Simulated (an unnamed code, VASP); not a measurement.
# Li8H7F (random rock-salt alloy of LiF and LiH): VASP beside the unnamed code, part 2 of 3

Aim: how closely do two programs agree when they are given the same cell, functional and k mesh? Of the first pair: The structure shown is the start of the unnamed-code relaxation below; VASP solves that cell, so the two are compared at the walk's first step.

VASP 6.6.1 and the unnamed code.

So far: The starting structure; the unnamed code: relaxation, r2SCAN.

## (3) VASP: single point, r2SCAN, start cell, pair 1

Level of this step: r2SCAN; plane waves and PAW (Li_sv, H, F) (VASP).

The same cell, functional and mesh now go to VASP, with its own data sets.

Lines of VASP's logs that name or quote its potential files are left out.

INCAR reads:

```
SYSTEM = Li8H7F
PREC = Accurate
ENCUT = 720
EDIFF = 1E-06
NELM = 120
ISMEAR = 0
SIGMA = 0.01
LREAL = Auto
ALGO = Normal
METAGGA = R2SCAN
LASPH = .TRUE.
NBANDS = 120
LORBIT = 11
LWAVE = .FALSE.
LCHARG = .FALSE.
ISIF = 2
GGA_COMPAT = .FALSE.
EFERMI = MIDGAP
LMIXTAU = .TRUE.
NCORE = 2
```

POSCAR reads:

```
Li8H7F
1.0
    8.1520000000      0.0000000000      0.0000000000
    0.0000000000      8.1520000000      0.0000000000
    0.0000000000      0.0000000000      8.1520000000
Li H F
32 28 4
Direct
    0.9994111874      0.0018891070      0.9993253189
    0.0005642787      0.2455716389      0.2497423945
    0.2506992149      0.0013984298      0.2470559372
    0.2531280667      0.2482703631      0.9954489696
    0.0031157998      0.9995951914      0.5019259078
    0.9940750736      0.2486997056      0.7447129539
    0.2445166830      0.9974975466      0.7500122669
    0.2511530913      0.2492639843      0.5044038273
    0.0028704612      0.5043302257      0.9979146222
    0.9996933268      0.7539254171      0.2497546614
    0.2495583906      0.4999386654      0.2535206084
    0.2472276742      0.7486751717      0.0016192345
    0.9987242395      0.4984543670      0.4966265947
    0.0012512267      0.7477551521      0.7517541708
    0.2463567223      0.5034838077      0.7474239450
    0.2503557409      0.7490922473      0.4965407262
    0.5034470069      0.0057654563      0.9998527969
    0.5001349362      0.2477551521      0.2493253189
    0.7544651619      0.0013370952      0.2476815505
    0.7543915604      0.2483807655      0.0019136408
    0.4994847890      0.9999141315      0.5008218842
    0.5005029441      0.2501104024      0.7479636899
    0.7474607458      0.0030176644      0.7546000981
    0.7435230618      0.2452404318      0.4998527969
    0.5002576055      0.4992639843      0.0017419038
    0.5006256133      0.7521835132      0.2464916585
    0.7486874387      0.4999509323      0.2501962709
    0.7502208047      0.7511653582      0.9988101079
    0.4994847890      0.5046000981      0.4992639843
    0.5002944063      0.7498282630      0.7481844946
    0.7494847890      0.5009445535      0.7506501472
    0.7467369971      0.7537046124      0.5010549558
    0.2476079490      0.9998159961      0.9974852797
    0.9976570167      0.9988837095      0.2547718351
    0.9976692836      0.2523552502      0.0004170756
    0.2515701668      0.9995706575      0.5011162905
    0.2500981354      0.2493130520      0.7511162905
    0.0015088322      0.9987242395      0.7448478901
    0.2485647694      0.4997914622      0.9963812561
    0.2522448479      0.7527232581      0.2522080471
    0.9938420020      0.5007973503      0.2506992149
    0.9998282630      0.7486997056      0.9973258096
    0.2493989205      0.4964057900      0.5017787046
    0.2499509323      0.7476938175      0.7530299313
    0.0016683023      0.4991167812      0.7527109912
    0.9990554465      0.7483684985      0.5010549558
    0.7468351325      0.9979882237      0.9972644750
    0.7474852797      0.2491167812      0.2508096173
    0.5005397448      0.9990063788      0.2474852797
    0.7498405299      0.0013738960      0.4987610402
    0.7436457311      0.2514106968      0.7491535819
    0.5014842983      0.9948846909      0.7485525025
    0.4950564279      0.2516069676      0.4999754661
    0.7537414132      0.4978410206      0.9974730128
    0.7469946026      0.7478287537      0.2526496565
    0.4995706575      0.4963444553      0.2498037291
    0.5021957802      0.7497914622      0.9987242395
    0.7494479882      0.5013493621      0.4947252208
    0.5014842983      0.4984298332      0.7486506379
    0.5002453386      0.7491413150      0.5008218842
    0.2467983317      0.2498650638      0.2485157017
    0.0010549558      0.2509322866      0.5017419038
    0.4972767419      0.2508709519      0.9978532875
    0.7504048086      0.7491658489      0.7490554465
```

KPOINTS reads:

```
Automatic mesh
0
Gamma
1 1 1
0 0 0
```

PAW data sets: Li_sv, H and F (PBE family, release 64).

Started as:

```bash
$ mpirun -np 8 vasp_gam
```

Numbers of over 12 decimals in the logs are rounded to 6 here.

What it wrote:

```text
[banner, memory and clock lines left out]
running    8 mpi-ranks, on    1 nodes
[...]
|                                                                             |
|               ----> ADVICE to this user running VASP <----                  |
|                                                                             |
|     You enforced a specific xc type in the INCAR file but a different       |
|     [... a line on the potential file left out ...]
|     I HOPE YOU KNOW WHAT YOU ARE DOING!                                     |
|                                                                             |

 LDA part: xc-table for (None), standard interpolation
 POSCAR, INCAR and KPOINTS ok, starting setup
[...]
entering main loop
       N       E                     dE             d eps       ncg     rms          rms(c)
DAV:   1     0.172851814840E+04    0.17285E+04   -0.86626E+04   240   0.184E+03
DAV:   2     0.306414364463E+02   -0.16979E+04   -0.15283E+04   280   0.493E+02
DAV:   3    -0.213332625958E+03   -0.24397E+03   -0.24050E+03   344   0.147E+02
DAV:   4    -0.259064924606E+03   -0.45732E+02   -0.45181E+02   424   0.567E+01
[...]
DAV:  45    -0.236134456733E+03    0.35249E-05   -0.42177E-08   144   0.978E-04    0.841E-04
DAV:  46    -0.236134454749E+03    0.19848E-05   -0.13897E-08   144   0.494E-04    0.449E-04
DAV:  47    -0.236134454529E+03    0.21969E-06   -0.82573E-09   144   0.285E-04
   1 F= -.23613445E+03 E0= -.23613445E+03  d E =0.000000E+00
```

From OUTCAR (step 3):

```text
  Total       -3.9159922     -4.8745723     -3.9087654      0.0199760     -0.0162096      0.1536383
  in kB      -11.5813688    -14.4163257    -11.5599957      0.0590780     -0.0479393      0.4543784
  external PRESSURE =     -12.5192301 kB  Pullay stress =       0.0000000 kB

 POSITION                                       TOTAL-FORCE (eV/Angst)
 -----------------------------------------------------------------------------------
      8.14720      0.01540      8.14650         0.072043     -0.058762     -0.029736
      0.00460      2.00190      2.03590         0.110115      0.117987      0.126939
      2.04370      0.01140      2.01400         0.026695      0.079631      0.090644
      2.06350      2.02390      8.11490        -0.038946      0.110368      0.094222
      0.02540      8.14870      4.09170        -0.103605      0.061161     -0.035086
      8.10370      2.02740      6.07090         0.112132      0.103409      0.000214
      1.99330      8.13160      6.11410         0.073891      0.059666     -0.000882
      2.04740      2.03200      4.11190        -0.127875      0.030641     -0.121034
      0.02340      4.11130      8.13500        -0.076972     -0.135448      0.050772
      8.14950      6.14600      2.03600        -0.056852     -0.118874      0.062549
      2.03440      4.07550      2.06670        -0.026753     -0.169559     -0.107696
      2.01540      6.10320      0.01320         0.139963      0.024839     -0.083712
      8.14160      4.06340      4.04850        -0.053871     -0.048128      0.056450
      0.01020      6.09570      6.12830        -0.147896      0.035331     -0.107820
[...]
-----------------------------------------------------------------------------------
    total drift:                                0.025302      0.026202      0.072052

  FREE ENERGIE OF THE ION-ELECTRON SYSTEM (eV)
  ---------------------------------------------------
  free  energy   TOTEN  =      -236.1344545289 eV

  energy  without entropy=     -236.1344545289  energy(sigma->0) =     -236.13445453

[... 3 further parts left out ...]
[key lines of the parts left out:]
E-fermi :   2.0164
```

The run ends at a pressure of -1.25 GPa, with forces up to 0.24 eV/Å.

## (4) Comparison

Known differences besides the potentials themselves: VASP keeps PBE cores, the unnamed code makes them for the functional; fixed occupations in the unnamed code, narrow Gaussian smearing in VASP; the cutoff is 500 eV in the unnamed code and 720 eV in VASP (PREC = Accurate, projectors in real space). Total energies have different zeros and are not compared.

Forces on 10 of the 64 atoms, those with the largest forces and the largest differences (eV/Å; atoms numbered as in POSCAR):

```tsv
atom	unnamed code x, y, z	VASP x, y, z
Li2	0.092, 0.166, 0.103	0.110, 0.118, 0.127
Li11	-0.016, -0.145, -0.082	-0.027, -0.170, -0.108
Li14	-0.118, 0.010, -0.091	-0.148, 0.035, -0.108
Li18	-0.129, 0.073, -0.047	-0.145, 0.115, -0.043
Li20	-0.143, 0.158, -0.034	-0.158, 0.171, -0.048
Li21	-0.018, -0.022, 0.004	0.016, -0.014, -0.054
Li23	0.005, -0.169, -0.145	0.012, -0.173, -0.151
Li24	0.155, 0.126, -0.032	0.150, 0.078, -0.026
Li25	-0.002, -0.060, -0.088	-0.013, -0.066, -0.145
Li27	0.049, -0.001, 0.016	0.111, 0.004, 0.017
```

The forces differ by 17 meV/Å r.m.s., which is 21.6 % of the r.m.s. force of 0.077 eV/Å (both taken over all components).

## (5) the unnamed code: relaxation, r2SCAN

This run makes the geometry at which the two programs are then compared. The cell compared in this pair holds 529.07 Å³, against 541.74 Å³ for the pair before.

The structure compared here is the end of the unnamed-code relaxation.

input.yaml reads:

```yaml
crystal:
  lattice:
    - [8.152, 0.0, 0.0]
    - [0.0, 8.152, 0.0]
    - [0.0, 0.0, 8.152]
  atoms:
    - { symbol: Li, position: [0.99941, 0.00189, 0.99933] }
    - { symbol: H, position: [0.24761, 0.99982, 0.99748] }
    - { symbol: Li, position: [0.00057, 0.24557, 0.24974] }
    - { symbol: F, position: [0.2468, 0.24986, 0.24851] }
    - { symbol: Li, position: [0.2507, 0.0014, 0.24705] }
    - { symbol: H, position: [0.99766, 0.99888, 0.25477] }
    - { symbol: Li, position: [0.25313, 0.24827, 0.99545] }
    - { symbol: H, position: [0.99767, 0.25236, 0.00042] }
    - { symbol: Li, position: [0.00312, 0.99959, 0.50193] }
    - { symbol: H, position: [0.25157, 0.99957, 0.50112] }
    - { symbol: Li, position: [0.99407, 0.2487, 0.74471] }
    - { symbol: H, position: [0.2501, 0.24931, 0.75112] }
    - { symbol: Li, position: [0.24452, 0.9975, 0.75001] }
    - { symbol: H, position: [0.00151, 0.99873, 0.74485] }
    - { symbol: Li, position: [0.25115, 0.24926, 0.5044] }
    - { symbol: F, position: [0.00105, 0.25093, 0.50174] }
    - { symbol: Li, position: [0.00287, 0.50433, 0.99792] }
    - { symbol: H, position: [0.24856, 0.49979, 0.99638] }
    - { symbol: Li, position: [0.99969, 0.75392, 0.24975] }
    - { symbol: H, position: [0.25224, 0.75272, 0.25221] }
    - { symbol: Li, position: [0.24956, 0.49994, 0.25352] }
    - { symbol: H, position: [0.99384, 0.5008, 0.2507] }
    - { symbol: Li, position: [0.24723, 0.74868, 0.00162] }
    - { symbol: H, position: [0.99983, 0.7487, 0.99732] }
    - { symbol: Li, position: [0.99873, 0.49845, 0.49663] }
    - { symbol: H, position: [0.2494, 0.49641, 0.50178] }
    - { symbol: Li, position: [0.00125, 0.74775, 0.75175] }
    - { symbol: H, position: [0.24995, 0.7477, 0.75303] }
    - { symbol: Li, position: [0.24636, 0.50349, 0.74743] }
    - { symbol: H, position: [0.00167, 0.49912, 0.75271] }
    - { symbol: Li, position: [0.25035, 0.74909, 0.49654] }
    - { symbol: H, position: [0.99905, 0.74837, 0.50105] }
    - { symbol: Li, position: [0.50345, 0.00577, 0.99985] }
    - { symbol: H, position: [0.74683, 0.99799, 0.99726] }
    - { symbol: Li, position: [0.50014, 0.24776, 0.24933] }
    - { symbol: H, position: [0.74749, 0.24912, 0.25081] }
    - { symbol: Li, position: [0.75447, 0.00134, 0.24768] }
    - { symbol: H, position: [0.50054, 0.99901, 0.24748] }
    - { symbol: Li, position: [0.75439, 0.24838, 0.00191] }
    - { symbol: F, position: [0.49728, 0.25087, 0.99785] }
    - { symbol: Li, position: [0.49949, 0.99992, 0.50082] }
    - { symbol: H, position: [0.74984, 0.00138, 0.49876] }
    - { symbol: Li, position: [0.5005, 0.25011, 0.74796] }
    - { symbol: H, position: [0.74365, 0.25141, 0.74915] }
    - { symbol: Li, position: [0.74746, 0.00302, 0.7546] }
    - { symbol: H, position: [0.50149, 0.99488, 0.74855] }
    - { symbol: Li, position: [0.74352, 0.24524, 0.49985] }
    - { symbol: H, position: [0.49506, 0.25161, 0.49997] }
    - { symbol: Li, position: [0.50026, 0.49927, 0.00174] }
    - { symbol: H, position: [0.75374, 0.49784, 0.99747] }
    - { symbol: Li, position: [0.50063, 0.75218, 0.24649] }
    - { symbol: H, position: [0.747, 0.74783, 0.25265] }
    - { symbol: Li, position: [0.74869, 0.49995, 0.2502] }
    - { symbol: H, position: [0.49957, 0.49635, 0.2498] }
    - { symbol: Li, position: [0.75022, 0.75116, 0.99881] }
    - { symbol: H, position: [0.50219, 0.74979, 0.99873] }
    - { symbol: Li, position: [0.49948, 0.5046, 0.49926] }
    - { symbol: H, position: [0.74945, 0.50135, 0.49472] }
    - { symbol: Li, position: [0.50029, 0.74983, 0.74819] }
    - { symbol: F, position: [0.7504, 0.74917, 0.74905] }
    - { symbol: Li, position: [0.74949, 0.50095, 0.75065] }
    - { symbol: H, position: [0.50148, 0.49843, 0.74865] }
    - { symbol: Li, position: [0.74674, 0.75371, 0.50105] }
    - { symbol: H, position: [0.50025, 0.74914, 0.50082] }
kpoints:
  mp_grid: { grid: [1, 1, 1] }
hamiltonian:
  xc: r2scan
scf:
  occupations: { method: fixed }
output:
  forces: true
relax:
  f_tol: 0.05
  max_steps: 200
  cell: {}
```

Started as:

```bash
$ dft run input.yaml --threads 4 --pin off --max-ram 8192MiB --backend cpu --events-out ev --progress --plain --runs-dir out
```

What it wrote:

```text
[...]
Crystal: 64 atoms, lattice volume = 541.742 Å³
Basis set: ecut = 500 eV, 13613 PW (Γ), exchange–correlation on 240×240×240 points (64 copies of the dense FFT grid, shifted against one another)
Bands: 140, of which v1, the nominal top of the filled ones, is band 76 counted from 1 (75 counted from 0)
Symmetry: 1 space group operations
[...]
k-points: 1
[...]
- { symbol: F, position: [0.499345, 0.249836, 0.999651] }
[...]
- { symbol: H, position: [0.499214, 0.749869, 0.999858] }
    - { symbol: Li, position: [0.499779, 0.498801, 0.499818] }
    - { symbol: H, position: [0.749713, 0.499716, 0.499808] }
    - { symbol: Li, position: [0.500524, 0.749835, 0.749303] }
    - { symbol: F, position: [0.749433, 0.749835, 0.749572] }
    - { symbol: Li, position: [0.749493, 0.500790, 0.749610] }
    - { symbol: H, position: [0.499683, 0.499715, 0.749834] }
    - { symbol: Li, position: [0.749226, 0.749909, 0.500622] }
    - { symbol: H, position: [0.499563, 0.749813, 0.499700] }
[key lines of the parts left out:]
P = ⅓ Tr σ = 0.0041 GPa (0.041 kbar)
```

Run time: 43 s. Hardware: 4 threads of Arm Neoverse V2, shared host.

## Going back: projectors in real space

The input of VASP's single point in step 3 has LREAL = Auto at a cutoff of 720 eV. Projectors in real space are an approximation, made from tables in the data sets that end at a certain wave vector.

The rerun applies the projectors in reciprocal space. Changes to INCAR:

```diff
-LREAL = Auto
+LREAL = .FALSE.
```

Started by `mpirun -np 8 vasp_gam`, it ends with:

```text
DAV:  36    -0.236139911720E+03   -0.23382E-04   -0.11550E-06   184   0.515E-03    0.676E-03
DAV:  37    -0.236139917241E+03   -0.55211E-05   -0.16578E-06   192   0.611E-03    0.559E-03
DAV:  38    -0.236139917775E+03   -0.53468E-06   -0.90482E-07   144   0.336E-03
   1 F= -.23613992E+03 E0= -.23613992E+03  d E =0.000000E+00
```

The runs of the test:

| run | LREAL | energy (eV) | pressure (GPa) | largest force (eV/Å) |
| --- | --- | --- | --- | --- |
| first run | Auto | -236.1345 | -1.25 | 0.238 |
| rerun | off | -236.1399 | -1.29 | 0.247 |

The first run was on 8 MPI ranks of Intel Xeon 6975P-C (Granite Rapids), shared host. The rerun used another build of VASP 6.6.1, on 8 MPI ranks of AMD EPYC (Zen 3) in a virtual machine, shared host.

Single force components change by up to 0.027 eV/Å. These values supersede the first ones. Other numbers and conclusions above still rest on the first settings, and may be off too.

The r.m.s. difference from the unnamed code's forces goes from 17 to 14 meV/Å.

[end of part 2 of 3]

[Lines on the potential files, build, host, timing and source positions are cut from VASP's logs without a mark.]

[Logs are printed without paths, hosts, clocks, repeated set-up lines and the standing remarks that a program may print on its own settings, such as how far it seeks lower states.]

[Hosts, paths, dates, database ids (printed as entryN), source tags and the programs' standing remarks are cut or masked in the printed files.]
